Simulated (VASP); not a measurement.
# MgI2 in VASP: vibrations by perturbation theory with PBE

Aim: the vibrations by perturbation theory of MgI2 with PBE.

Program: VASP 6.6.1. These are calculated values, not measurements. Logs are shortened: lines on timing, memory, paths and dates and some standing lists are left out, and cuts for length are marked.

### 1 The cell of the first run

The cell holds a sheet with vacuum, 3 atoms: a = 4.206 Å, b = 4.206 Å, c = 30.453 Å, α = 90.00°, β = 90.00°, γ = 120.00°.

### 2 Vibrations by perturbation theory, PBE

INCAR

```
  PREC = Accurate
  ENCUT = 520
  EDIFF = 1E-8
  ISMEAR = 0
  SIGMA = 0.01
  LREAL = False
  LASPH = True
  NELM = 100
  ALGO = Normal
  ISIF = 2
  LWAVE = False
  LCHARG = False
  LDIPOL = True
  IDIPOL = 3
  DIPOL = 0.5 0.5 0.296
  GGA = PE
  NBANDS = 15
  IBRION = 8
  NSW = 1
```

KPOINTS

```
Automatic mesh
0
Gamma
  6 6 1
```

POSCAR

```
MgI2
1.0
    4.2059005804      0.0000000000      0.0000000000
   -2.1029502902      3.6424167484      0.0000000000
    0.0000000000      0.0000000000     30.4525717600
Mg I
1 2
Direct
    0.0000000000      0.0000000000      0.2955415415
    0.3333333333      0.6666666667      0.2405967769
    0.6666666667      0.3333333333      0.3504863061
```

Potentials or basis: VASP PAW PBE potentials, release 64 (Mg, I).

The run is started by

```sh
$ cat potpaw_PBE.64/Mg/POTCAR potpaw_PBE.64/I/POTCAR > POTCAR
$ mpirun -np 1 vasp_std > vasp.out
```

OUTCAR:

```text
PREC = Accurate
   ENCUT = 520
   EDIFF = 1E-8
   ISMEAR = 0
   LREAL = False
   LASPH = True
   NELM = 100
   ISIF = 2
   GGA = PE
   IBRION = 8
   NSW = 1

 ion  position               nearest neighbor table
   1  0.000  0.000  0.296-   2 2.95   3 2.95   2 2.95   3 2.95   3 2.95   2 2.95
   2  0.333  0.667  0.241-   1 2.95   1 2.95   1 2.95
   3  0.667  0.333  0.350-   1 2.95   1 2.95   1 2.95

  LATTYP: Found a hexagonal cell.
 ALAT       =     4.2059005804
 C/A-ratio  =     7.2404402286

  Lattice vectors:

 A1 = (   4.2059005804,   0.0000000000,   0.0000000000)
 A2 = (  -2.1029502902,   3.6424167484,   0.0000000000)
 A3 = (   0.0000000000,   0.0000000000,  30.4525717600)

Analysis of symmetry for initial positions (statically):
=====================================================================
 Subroutine PRICEL returns:
 Original cell was already a primitive cell.

 Routine SETGRP: Setting up the symmetry group for a
 hexagonal supercell.

 Subroutine GETGRP returns: Found 12 space group operations
 (whereof  6 operations were pure point group operations)
 out of a pool of 24 trial point group operations.

The static configuration has the point symmetry C_3v.
 The point group associated with its full space group is D_3d.

Analysis of symmetry for dynamics (positions and initial velocities):
=====================================================================
 Subroutine PRICEL returns:
 Original cell was already a primitive cell.

 Routine SETGRP: Setting up the symmetry group for a
 hexagonal supercell.

 Subroutine GETGRP returns: Found 12 space group operations
 (whereof  6 operations were pure point group operations)
 out of a pool of 24 trial point group operations.

The dynamic configuration has the point symmetry C_3v.
 The point group associated with its full space group is D_3d.

 Subroutine INISYM returns: Found 12 space group operations
 (whereof  6 operations are pure point group operations),
 and found     1 'primitive' translations

----------------------------------------------------------------------------------------

                                     Primitive cell

  volume of cell :     466.5225

  direct lattice vectors                    reciprocal lattice vectors
     4.205900580  0.000000000  0.000000000     0.237761207  0.137271497  0.000000000
    -2.102950290  3.642416748  0.000000000     0.000000000  0.274542994  0.000000000
     0.000000000  0.000000000 30.452571760     0.000000000  0.000000000  0.032837949

  length of vectors
     4.205900580  4.205900580 30.452571760     0.274542994  0.274542994  0.032837949

  position of ions in fractional coordinates (direct lattice)
     0.000000000  0.000000000  0.295541542
     0.333333333  0.666666667  0.240596777
     0.666666667  0.333333333  0.350486306

  ion indices of the primitive-cell ions
   primitive index   ion index
                 1           1
                 2           2
                 3           3

----------------------------------------------------------------------------------------

 KPOINTS: Automatic mesh

Automatic generation of k-mesh.
 Grid dimensions read from file:
 generate k-points for:    6    6    1

 Generating k-lattice:

  Cartesian coordinates                     Fractional coordinates (reciprocal lattice)
     0.039626868  0.022878583  0.000000000     0.166666667  0.000000000  0.000000000
     0.000000000  0.045757166  0.000000000     0.000000000  0.166666667  0.000000000
[... 98 lines left out ...]
 cond. band min:      -0.9324424285   @ k =   0.5000   0.0000   0.0000
 fundamental gap:      3.6407683434
 Fermi energy:        -4.5197671236

 k-point     1 :       0.0000    0.0000    0.0000
  band No.  band energies     occupation
      1     -16.3046      2.00000
      2     -15.7992      2.00000
      3      -7.4259      2.00000
      4      -5.1397      2.00000
      5      -4.8418      2.00000
      6      -4.8418      2.00000
      7      -4.5732      2.00000
      8      -4.5732      2.00000
      9      -0.5968      0.00000
     10       0.3222      0.00000
     11       1.5022      0.00000
     12       1.5519      0.00000
     13       1.9988      0.00000
     14       2.1081      0.00000
[... 97 lines left out ...]
      4      -6.8751      2.00000
      5      -6.8751      2.00000
      6      -6.3712      2.00000
      7      -5.2471      2.00000
      8      -5.2471      2.00000
      9      -0.1385      0.00000
     10       1.9387      0.00000
     11       1.9387      0.00000
     12       3.3445      0.00000
     13       3.5045      0.00000
     14       3.7798      0.00000
     15       3.7798      0.00000

------------------------ aborting loop because EDIFF is reached ----------------------------------------

 vacuum level on the upper side and lower side of the slab       (xc-potential included)        -0.027        -0.027

  FORCE on cell =-STRESS in cart. coord.  units (eV):
  Direction    XX          YY          ZZ          XY          YZ          ZX
  --------------------------------------------------------------------------------------
  -------------------------------------------------------------------------------------
  Total       -0.0371600     -0.0371600     -0.0332475     -0.0000000      0.0000000     -0.0000000
  in kB       -0.1276185     -0.1276185     -0.1141819     -0.0000000      0.0000000     -0.0000000
  external PRESSURE =      -0.1231397 kB  Pullay stress =       0.0000000 kB

 VOLUME and BASIS-vectors are now :
 -----------------------------------------------------------------------------
  energy-cutoff  :      520.00
  volume of cell :      466.52
      direct lattice vectors                 reciprocal lattice vectors
     4.205900580  0.000000000  0.000000000     0.237761207  0.137271497  0.000000000
    -2.102950290  3.642416748  0.000000000     0.000000000  0.274542994  0.000000000
     0.000000000  0.000000000 30.452571760     0.000000000  0.000000000  0.032837949

 POSITION                                       TOTAL-FORCE (eV/Angst)
 -----------------------------------------------------------------------------------
      0.00000      0.00000      9.00000        -0.000000      0.000000      0.000000
     -0.00000      2.42828      7.32679        -0.000000     -0.000000      0.009482
      2.10295      1.21414     10.67321         0.000000      0.000000     -0.009482
 -----------------------------------------------------------------------------------
    total drift:                                0.000000     -0.000000      0.000008

  FREE ENERGIE OF THE ION-ELECTRON SYSTEM (eV)
  ---------------------------------------------------
  free  energy   TOTEN  =        -7.7324655887 eV

  energy  without entropy=       -7.7324655887  energy(sigma->0) =       -7.73246559

[... ionic steps 2 to 3 ...]

--------------------------------------- Ionic step        4  -------------------------------------------

------------------------ aborting loop because EDIFF is reached ----------------------------------------
[... 11 lines left out ...]
[... ionic steps 8 to 8 ...]

--------------------------------------- Ionic step        9  -------------------------------------------

 Free energy of the ion-electron system (eV)
  ---------------------------------------------------
  ---------------------------------------------------
  free energy    TOTEN  =        -0.10883534 eV

  energy without entropy =       -0.10883534

------------------------ aborting loop because EDIFF is reached ----------------------------------------

 INTERNAL STRAIN TENSOR  FOR ION    2  DIRECTION 3   (eV/Angst):
 -----------------------------------------------------------------------------
     3.37546 -0.00000 -0.00000
     0.00000  3.37546  0.00000
     0.00000 -0.00000  7.88561

 INTERNAL STRAIN TENSOR FOR ION    3 for displacements in x,y,z  (eV/Angst):
          X           Y           Z          XY          YZ          ZX
  --------------------------------------------------------------------------------
  x     0.00000     0.00000     0.00000     0.02164     0.00000    -2.88982
  y     0.02164    -0.02164     0.00000     0.00000    -2.09011     0.00000
  z    -3.37546    -3.37546    -7.88561     0.00000     0.00000     0.00000

 SECOND DERIVATIVES (NOT SYMMETRIZED)
 ------------------------------------
               1X          1Y          1Z          2X          2Y          2Z          3X          3Y          3Z
  1X    -2.108396    0.000000    0.000000    1.054198    0.000000    0.000000    1.054198    0.000000    0.000000
  1Y     0.000000   -2.108396    0.000000    0.000000    1.054198    0.000000    0.000000    1.054198    0.000000
  1Z     0.000000   -0.000000   -2.709670    0.000000    0.000000    1.354835    0.000000    0.000000    1.354835
  2X     1.052244    0.000000    0.000000   -1.321562    0.000000    0.000000    0.269319    0.000000    0.000000
  2Y     0.000000    1.052244    0.000000    0.000000   -1.321562    0.000000    0.000000    0.269319    0.000000
  2Z     0.000000   -0.000000   15.682616    0.000000   -0.000000  -10.204742    0.000000    0.000000   -5.477874
  3X     1.052244    0.000000    0.000000    0.269319    0.000000    0.000000   -1.321562    0.000000    0.000000
  3Y     0.000000    1.052244    0.000000    0.000000    0.269319    0.000000    0.000000   -1.321562    0.000000
  3Z     0.000000   -0.000000   15.682616    0.000000    0.000000   -5.477874    0.000000   -0.000000  -10.204742

 Eigenvectors and eigenvalues of the dynamical matrix
 ----------------------------------------------------

   1 f  =    9.042198 THz    56.813807 2PiTHz  301.615267 cm-1    37.395510 meV
             X         Y         Z           dx          dy          dz
      0.000000  0.000000  9.000000     0.000000   -0.000000    0.697187
     -0.000000  2.428278  7.326791     0.000000   -0.000000   -0.506918
      2.102950  1.214139 10.673209    -0.000000    0.000000   -0.506918
[... 43 lines left out ...]
   9 f/i=    4.930669 THz    30.980310 2PiTHz  164.469429 cm-1    20.391601 meV
             X         Y         Z           dx          dy          dz
      0.000000  0.000000  9.000000     0.000000    0.000000   -0.716890
     -0.000000  2.428278  7.326791     0.000000    0.000000   -0.492985
      2.102950  1.214139 10.673209     0.000000    0.000000   -0.492985

--------------------------------------------------------------------------------------------------------

 ELASTIC MODULI CONTR FROM IONIC RELAXATION (kBar)
 Direction    XX          YY          ZZ          XY          YZ          ZX
 --------------------------------------------------------------------------------
 XX         -16.5582    -16.5541    -38.6779      0.0000      0.1952     -0.0000
 YY         -16.5541    -16.5582    -38.6779      0.0000     -0.1952     -0.0000
 ZZ         -38.6779    -38.6779    -90.3577      0.0000      0.0000     -0.0000
 XY           0.0000      0.0000      0.0000     -0.0020      0.0000      0.2699
 YZ           0.1952     -0.1952      0.0000      0.0000    -18.8611     -0.0000
 ZX          -0.0000     -0.0000     -0.0000      0.2699     -0.0000    -36.0554
 --------------------------------------------------------------------------------

 vacuum level on the upper side and lower side of the slab         1.867         1.868
```

Run time: 25 min. Hardware: 1 thread of Intel Xeon 8259CL, shared host; peak memory 1 GiB.

What came out:

| Quantity | Value |
| --- | --- |
| Highest phonon frequency at Γ, LO-TO splitting left out | 302 cm⁻¹ |
| Most unstable mode | 164i cm⁻¹ |

Phonon frequencies in cm⁻¹ (negative: imaginary):
```tsv
q point	frequencies
(0.000, 0.000, 0.000)	-164 0 0 58 58 101 161 161 302
```

Caveat: some modes are imaginary; spin-orbit coupling is left out, which moves the levels of the heavy elements.

Follow-up:

A setting needs another look in the VASP run above. The input combines linear response with the dipole correction (LDIPOL). VASP 6.6.1 accepts that, but its response along the slab's normal is then wrong, which can show as a false mode. The response step should run without the correction, or use finite differences.

The run was repeated with LDIPOL, IDIPOL and DIPOL removed from the response step, and nothing else changed.

|  | first run | second run |
| --- | --- | --- |
| lowest mode of the calculated cell (cm⁻¹) | -164 | 0 |
| highest mode of the calculated cell (cm⁻¹) | 302 | 276 |

A negative frequency stands for an imaginary one. With the change the lowest mode rises by 164 cm⁻¹ and the highest mode falls by 26 cm⁻¹ (8.6 %). As far as this setting goes, the second run's values are the better ones. The other settings and the input cell are as before, and weren't tested.

Both runs used VASP 6.6.1, the later one in a build with local bug fixes that don't change this comparison. The second took 13 min on one core of an Intel Xeon 6975P-C, on a shared host.
